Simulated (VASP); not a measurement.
# SnH in VASP: a series of runs

Aim: see how the results for SnH move with the level of theory and the settings. Levels: r2SCAN, PBE. Tasks: single point, relaxation of cell and atoms.

Program: VASP 6.6.1. These are calculated values, not measurements. Logs are shortened: lines on timing, memory, paths and dates and some standing lists are left out, and cuts for length are marked.

### Step 1. The cell of the first run

The cell holds a slab with vacuum, 4 atoms: a = 4.659 Å, b = 4.659 Å, c = 32.367 Å, α = 90.00°, β = 90.00°, γ = 120.00°.

### Step 2. Single point, r2SCAN

POSCAR reads:

```
SnH
1.0
    4.6586374065      0.0000000000      0.0000000000
   -2.3293187033      4.0344983411      0.0000000000
    0.0000000000      0.0000000000     32.3669333360
Sn H
2 2
Direct
    0.3333333333      0.6666666667      0.3217238519
    0.6666666667      0.3333333333      0.2961907276
    0.3333333333      0.6666666667      0.3749236290
    0.6666666667      0.3333333333      0.2429909504
```

INCAR.step1 reads:

```
SYSTEM = SnH
  PREC = Accurate
  ENCUT = 520
  ISMEAR = -1
  SIGMA = 0.02
  LREAL = .FALSE.
  LASPH = .TRUE.
  NELM = 60
  LDIPOL = .TRUE.
  IDIPOL = 3
  DIPOL = 0.5 0.5 0.309
  NBANDS = 23
  GGA = PE
  ALGO = Normal
  EDIFF = 1E-4
  LWAVE = .TRUE.
  LCHARG = .FALSE.
```

INCAR.step2 reads:

```
SYSTEM = SnH
  PREC = Accurate
  ENCUT = 520
  EDIFF = 1E-7
  ISMEAR = -1
  SIGMA = 0.02
  LREAL = .FALSE.
  LASPH = .TRUE.
  NELM = 60
  ALGO = Normal
  ISIF = 2
  LWAVE = .FALSE.
  LCHARG = .FALSE.
  LDIPOL = .TRUE.
  IDIPOL = 3
  DIPOL = 0.5 0.5 0.309
  METAGGA = R2SCAN
  LMIXTAU = .TRUE.
  NBANDS = 23
  ISTART = 1
```

KPOINTS reads:

```
regular mesh
0
G
  6 6 1
  0 0 0
```

Potentials or basis: VASP PAW PBE potentials, release 64 (Sn_d, H).

Started as:

```bash
$ cat potpaw_PBE.64/Sn_d/POTCAR potpaw_PBE.64/H/POTCAR > POTCAR
$ cp INCAR.step1 INCAR
$ mpirun -np 1 vasp_std > vasp.out
$ cp INCAR.step2 INCAR
$ mpirun -np 1 vasp_std > vasp.out
```

OUTCAR:

```text
SYSTEM = SnH
   PREC = Accurate
   ENCUT = 520
   EDIFF = 1E-7
   ISMEAR = -1
   LREAL = .FALSE.
   LASPH = .TRUE.
   NELM = 60
   ISIF = 2
   METAGGA = R2SCAN
   ISTART = 1

 ion  position               nearest neighbor table
   1  0.333  0.667  0.322-   3 1.72   2 2.81   2 2.81   2 2.81
   2  0.667  0.333  0.296-   4 1.72   1 2.81   1 2.81   1 2.81
   3  0.333  0.667  0.375-   1 1.72
   4  0.667  0.333  0.243-   2 1.72

  LATTYP: Found a hexagonal cell.
 ALAT       =     4.6586374065
 C/A-ratio  =     6.9477253780

  Lattice vectors:

 A1 = (   4.6586374065,   0.0000000000,   0.0000000000)
 A2 = (  -2.3293187033,   4.0344983411,   0.0000000000)
 A3 = (   0.0000000000,   0.0000000000,  32.3669333360)

Analysis of symmetry for initial positions (statically):
=====================================================================
 Subroutine PRICEL returns:
 Original cell was already a primitive cell.

 Routine SETGRP: Setting up the symmetry group for a
 hexagonal supercell.

 Subroutine GETGRP returns: Found 12 space group operations
 (whereof  6 operations were pure point group operations)
 out of a pool of 24 trial point group operations.

The static configuration has the point symmetry C_3v.
 The point group associated with its full space group is D_3d.

Analysis of symmetry for dynamics (positions and initial velocities):
=====================================================================
 Subroutine PRICEL returns:
 Original cell was already a primitive cell.

 Routine SETGRP: Setting up the symmetry group for a
 hexagonal supercell.

 Subroutine GETGRP returns: Found 12 space group operations
 (whereof  6 operations were pure point group operations)
 out of a pool of 24 trial point group operations.

The dynamic configuration has the point symmetry C_3v.
 The point group associated with its full space group is D_3d.

 Subroutine INISYM returns: Found 12 space group operations
 (whereof  6 operations are pure point group operations),
 and found     1 'primitive' translations

----------------------------------------------------------------------------------------

                                     Primitive cell

  volume of cell :     608.3451

  direct lattice vectors                    reciprocal lattice vectors
     4.658637406  0.000000000  0.000000000     0.214655040  0.123931145  0.000000000
    -2.329318703  4.034498341  0.000000000     0.000000000  0.247862291  0.000000000
     0.000000000  0.000000000 32.366933336     0.000000000  0.000000000  0.030895729

  length of vectors
     4.658637406  4.658637407 32.366933336     0.247862291  0.247862291  0.030895729

  position of ions in fractional coordinates (direct lattice)
     0.333333333  0.666666667  0.321723852
     0.666666667  0.333333333  0.296190728
     0.333333333  0.666666667  0.374923629
     0.666666667  0.333333333  0.242990950

  ion indices of the primitive-cell ions
   primitive index   ion index
                 1           1
                 2           2
                 3           3
                 4           4

----------------------------------------------------------------------------------------

 KPOINTS: regular mesh

Automatic generation of k-mesh.
 Grid dimensions read from file:
 generate k-points for:    6    6    1

 Generating k-lattice:

  Cartesian coordinates                     Fractional coordinates (reciprocal lattice)
     0.035775840  0.020655191  0.000000000     0.166666667  0.000000000  0.000000000
     0.000000000  0.041310382  0.000000000     0.000000000  0.166666667  0.000000000
     0.000000000  0.000000000  0.030895729     0.000000000  0.000000000  1.000000000

  Length of vectors
     0.041310382  0.041310382  0.030895729

  Shift w.r.t. Gamma in fractional coordinates (k-lattice)
     0.000000000  0.000000000  0.000000000

 Subroutine IBZKPT returns following result:
 ===========================================

 Found      7 irreducible k-points:

 Following reciprocal coordinates:
            Coordinates               Weight
  0.000000  0.000000  0.000000      1.000000
  0.166667  0.000000  0.000000      6.000000
  0.333333 -0.000000  0.000000      6.000000
  0.500000  0.000000  0.000000      3.000000
  0.166667  0.166667  0.000000      6.000000
  0.333333  0.166667  0.000000     12.000000
  0.333333  0.333333  0.000000      2.000000
   k-points           NKPTS =      7   k-points in BZ     NKDIM =      7   number of bands    NBANDS=     23
   number of dos      NEDOS =    301   number of ions     NIONS =      4
   total plane-waves  NPLWV = 324000
   dimension x,y,z NGX =    36 NGY =   36 NGZ =  250
   dimension x,y,z NGXF=    72 NGYF=   72 NGZF=  500
   ions per type =               2   2
   NGX,Y,Z   is equivalent  to a cutoff of  12.85, 12.85, 12.84 a.u.
   NGXF,Y,Z  is equivalent  to a cutoff of  25.69, 25.69, 25.68 a.u.
 SYSTEM =  SnH
   PREC   = accura    normal or accurate (medium, high low for compatibility)
   ISTART =      1    job   : 0-new  1-cont  2-samecut
   ICHARG =      0    charge: 1-file 2-atom 10-const
   ISPIN  =      1    spin polarized calculation?
   LNONCOLLINEAR =      F non collinear calculations
   LSORBIT =      F    spin-orbit coupling
   LASPH  =      T    aspherical Exc in radial PAW
   ENCUT  =  520.0 eV  38.22 Ry    6.18 a.u.   8.66  8.66 60.18*2*pi/ulx,y,z
   NELM   =     60;   NELMIN=  2; NELMDL=  0     # of ELM steps
   EDIFF  = 0.1E-06   stopping-criterion for ELM
   LREAL  =      F    real-space projection
   EDIFFG = 0.1E-05   stopping-criterion for IOM
   NSW    =      0    number of steps for IOM
   IBRION =     -1    ionic relax: 0-MD 1-quasi-New 2-CG
   NFREE  =      0    steps in history (QN), initial steepest desc. (CG)
   ISIF   =      2    stress and relaxation
   ISYM   =      2    0-nonsym 1-usesym 2-fastsym
   POTIM  = 0.5000    time-step for ionic-motion
   TEBEG  =    0.0;   TEEND  =   0.0 temperature during run
   PSTRESS=    0.0 pullay stress
   NELECT =      30.0000    total number of electrons
   NUPDOWN=      -1.0000    fix difference up-down
   EMIN   =  10.00;   EMAX   =-10.00  energy-range for DOS
   EFERMI =   0.00;   METHOD = LEGACY
   ISMEAR =    -1;   SIGMA  =   0.02  broadening in eV -4-tet -1-fermi 0-gaus
   EFERMI_NEDOS =   21; number of points for ismear=-14 and -15
   IALGO  =     38    algorithm
   IMIX   =      4    mixing-type and parameters
     AMIX     =   0.40;   BMIX     =  1.00
     AMIX_MAG =   1.60;   BMIX_MAG =  1.00
  volume/ion in A,a.u.               =     152.09      1026.33
  Fermi-wavevector in a.u.,A,eV,Ry     =   0.600342  1.134481  4.903679  0.360410
  Thomas-Fermi vector in A             =   1.652164
   LORBIT       =      0    0 simple, 1 ext, 2 COOP (PROOUT), +10 PAW based schemes
   METAGGA = R2SCAN    functional components
   LHFCALC =     F    Hartree Fock is set to
   AEXX    =    0.0000 exact exchange contribution
   IVDW    =     0    specifies the selected vdW correction
   LEPSILON=     F    determine dielectric tensor
   LRPA    =     F    only Hartree local field effects (RPA)
 non-spin polarized calculation
  energy-cutoff  :      520.00
  volume of cell :      608.35
 maximum number of plane-waves:     16428
 NGX is ok and might be reduce to    36
   NGX = 17   NGY = 17   NGZ =121

 dipolmoment           0.000000      0.000000     -0.000000 electrons x Angstroem

 number of electron      29.9999995 magnetization

 dipolmoment           0.000000      0.000000      0.000001 electrons x Angstroem

 Free energy of the ion-electron system (eV)
  ---------------------------------------------------
  ext. energy  EPLUGINS =         0.00000000
  ---------------------------------------------------
  free energy    TOTEN  =       -55.52463459 eV

  energy without entropy =      -55.52463459  energy(sigma->0) =      -55.52463459

 E-fermi :  -3.4865     XC(G=0):  -1.4628

 val. band max:       -3.9113258011   @ k =   0.0000   0.0000   0.0000
 cond. band min:      -3.0923414932   @ k =   0.0000   0.0000   0.0000
 fundamental gap:      0.8189843079
 Fermi energy:        -3.4864935281

 k-point     1 :       0.0000    0.0000    0.0000
  band No.  band energies     occupation
      1     -25.5938      2.00000
      2     -25.5937      2.00000
      3     -25.4764      2.00000
      4     -25.4764      2.00000
      5     -25.4669      2.00000
      6     -25.3837      2.00000
[... 15 lines left out ...]
     22       1.3508      0.00000
     23       1.8323      0.00000

 k-point     2 :       0.1667    0.0000    0.0000
  band No.  band energies     occupation
      1     -25.6124      2.00000
      2     -25.6055      2.00000
      3     -25.4854      2.00000
      4     -25.4511      2.00000
      5     -25.4489      2.00000
      6     -25.3698      2.00000
[... 15 lines left out ...]
     22       1.5629      0.00000
     23       1.9662      0.00000

 k-point     3 :       0.3333   -0.0000    0.0000
  band No.  band energies     occupation
      1     -25.6364      2.00000
      2     -25.6123      2.00000
      3     -25.5153      2.00000
      4     -25.4419      2.00000
      5     -25.4078      2.00000
      6     -25.3216      2.00000
[... 15 lines left out ...]
     22       2.4691      0.00000
     23       2.6219      0.00000

 k-point     4 :       0.5000    0.0000    0.0000
  band No.  band energies     occupation
      1     -25.6452      2.00000
      2     -25.6077      2.00000
      3     -25.5357      2.00000
      4     -25.4445      2.00000
      5     -25.3914      2.00000
      6     -25.2901      2.00000
[... 15 lines left out ...]
     22       3.5249      0.00000
     23       3.5332      0.00000

 k-point     5 :       0.1667    0.1667    0.0000
  band No.  band energies     occupation
      1     -25.6424      2.00000
      2     -25.6017      2.00000
      3     -25.5065      2.00000
      4     -25.4334      2.00000
      5     -25.4138      2.00000
      6     -25.3509      2.00000
[... 15 lines left out ...]
     22       2.0711      0.00000
     23       2.4150      0.00000

 k-point     6 :       0.3333    0.1667    0.0000
  band No.  band energies     occupation
      1     -25.6676      2.00000
      2     -25.5850      2.00000
      3     -25.5336      2.00000
      4     -25.4220      2.00000
      5     -25.3870      2.00000
      6     -25.3275      2.00000
[... 15 lines left out ...]
     22       3.0171      0.00000
     23       3.2505      0.00000

 k-point     7 :       0.3333    0.3333    0.0000
  band No.  band energies     occupation
      1     -25.6855      2.00000
      2     -25.5546      2.00000
      3     -25.5545      2.00000
      4     -25.3741      2.00000
      5     -25.3741      2.00000
      6     -25.3682      2.00000
[... 15 lines left out ...]
     22       3.8600      0.00000
     23       3.8605      0.00000

------------------------ aborting loop because EDIFF is reached ----------------------------------------

 vacuum level on the upper side and lower side of the slab       (xc-potential included)        -0.002        -0.002

  FORCE on cell =-STRESS in cart. coord.  units (eV):
  Direction    XX          YY          ZZ          XY          YZ          ZX
  --------------------------------------------------------------------------------------
  -------------------------------------------------------------------------------------
  Total       -0.0505490     -0.0505490     -0.0748729      0.0000000      0.0000000     -0.0000000
  in kB       -0.1331293     -0.1331293     -0.1971903      0.0000000      0.0000000     -0.0000000
  external PRESSURE =      -0.1544829 kB  Pullay stress =       0.0000000 kB

 VOLUME and BASIS-vectors are now :
 -----------------------------------------------------------------------------
  energy-cutoff  :      520.00
  volume of cell :      608.35
      direct lattice vectors                 reciprocal lattice vectors
     4.658637406  0.000000000  0.000000000     0.214655040  0.123931145  0.000000000
    -2.329318703  4.034498341  0.000000000     0.000000000  0.247862291  0.000000000
     0.000000000  0.000000000 32.366933336     0.000000000  0.000000000  0.030895729

 POSITION                                       TOTAL-FORCE (eV/Angst)
 -----------------------------------------------------------------------------------
     -0.00000      2.68967     10.41321         0.000000     -0.000000      0.005560
      2.32932      1.34483      9.58679        -0.000000      0.000000     -0.005560
     -0.00000      2.68967     12.13513         0.000000     -0.000000     -0.006694
      2.32932      1.34483      7.86487         0.000000     -0.000000      0.006694
 -----------------------------------------------------------------------------------
    total drift:                                0.000000     -0.000000     -0.000012

  FREE ENERGIE OF THE ION-ELECTRON SYSTEM (eV)
  ---------------------------------------------------
  free  energy   TOTEN  =       -55.5246345938 eV

  energy  without entropy=      -55.5246345937  energy(sigma->0) =      -55.52463459

 vacuum level on the upper side and lower side of the slab         1.184         1.183
```

Wall time 7.5 min (1 thread of Intel Xeon 6975P-C (Granite Rapids), shared host); peak memory 0.8 GiB.

What came out:

| Item | Value |
| --- | --- |
| Free energy | -55.5246 eV |
| Largest force | 0.007 eV/Å |
| Band gap on the k mesh | 0.82 eV, direct |

Forces in eV/Å, atoms in the order of the input:
```
Sn   0.000  0.000  0.006
Sn   0.000  0.000 -0.006
H    0.000  0.000 -0.007
H    0.000  0.000  0.007
```

Levels at points of the mesh, in eV from the valence-band top:
| k point | band 11 | band 12 | band 13 | band 14 | band 15 | band 16 | band 17 | band 18 | band 19 | band 20 |
| --- | --- | --- | --- | --- | --- | --- | --- | --- | --- | --- |
| (0.00, 0.00, 0.00) | -9.75 | -5.56 | -2.34 | 0.00 | 0.00 | 0.82 | 3.69 | 3.69 | 4.00 | 4.99 |
| (0.50, 0.00, 0.00) | -8.23 | -6.86 | -3.21 | -2.63 | -1.31 | 1.87 | 3.86 | 4.48 | 6.03 | 6.80 |

Caveat: the PAW data sets were made with another functional, which shifts forces and pressure a little; spin-orbit coupling is left out, which moves the levels of the heavy elements.

### Step 3. Single point, r2SCAN

POSCAR is that of step 2.

INCAR.step1 reads:

```
PREC = Accurate
ENCUT = 520
ISMEAR = 0
SIGMA = 0.01
LREAL = F
LASPH = T
NELM = 60
LDIPOL = T
IDIPOL = 3
DIPOL = 0.5 0.5 0.309
NBANDS = 23
GGA = PE
ALGO = Normal
EDIFF = 1E-4
LWAVE = T
LCHARG = F
```

INCAR.step2 reads:

```
PREC = Accurate
ENCUT = 520
EDIFF = 1E-6
ISMEAR = 0
SIGMA = 0.01
LREAL = F
LASPH = T
NELM = 60
ALGO = Normal
ISIF = 2
LWAVE = F
LCHARG = F
LDIPOL = T
IDIPOL = 3
DIPOL = 0.5 0.5 0.309
METAGGA = R2SCAN
LMIXTAU = T
NBANDS = 23
ISTART = 1
```

KPOINTS reads:

```
Automatic mesh
0
Gamma
  6 6 1
```

Potentials or basis: VASP PAW PBE potentials, release 64 (Sn_d, H).

Started as:

```bash
$ cat potpaw_PBE.64/Sn_d/POTCAR potpaw_PBE.64/H/POTCAR > POTCAR
$ cp INCAR.step1 INCAR
$ mpirun -np 1 vasp_std > vasp.out
$ cp INCAR.step2 INCAR
$ mpirun -np 1 vasp_std > vasp.out
```

Wall time 8.1 min (1 thread of Intel Xeon 6975P-C (Granite Rapids), shared host); peak memory 0.79 GiB.

It converged, with:

```yaml
Free_energy: -55.5247 eV
Largest_force: 0.006 eV/Å
Band_gap_on_the_k_mesh: 0.82 eV, direct
```

Forces on the atoms (eV/Å):
```
Sn   0.000  0.000  0.005
Sn   0.000  0.000 -0.005
H    0.000  0.000 -0.006
H    0.000  0.000  0.006
```

Levels at points of the mesh, in eV from the valence-band top:
```tsv
k point	band 12	band 13	band 14	band 15	band 16	band 17	band 18	band 19
(0.00, 0.00, 0.00)	-5.56	-2.34	0.00	0.00	0.82	3.69	3.69	4.00
(0.50, 0.00, 0.00)	-6.86	-3.21	-2.63	-1.31	1.87	3.86	4.48	6.03
```

Caveat: the PAW data sets were made with another functional, which shifts forces and pressure a little; spin-orbit coupling is left out, which moves the levels of the heavy elements.

(Part 1 of 2 ends here.)
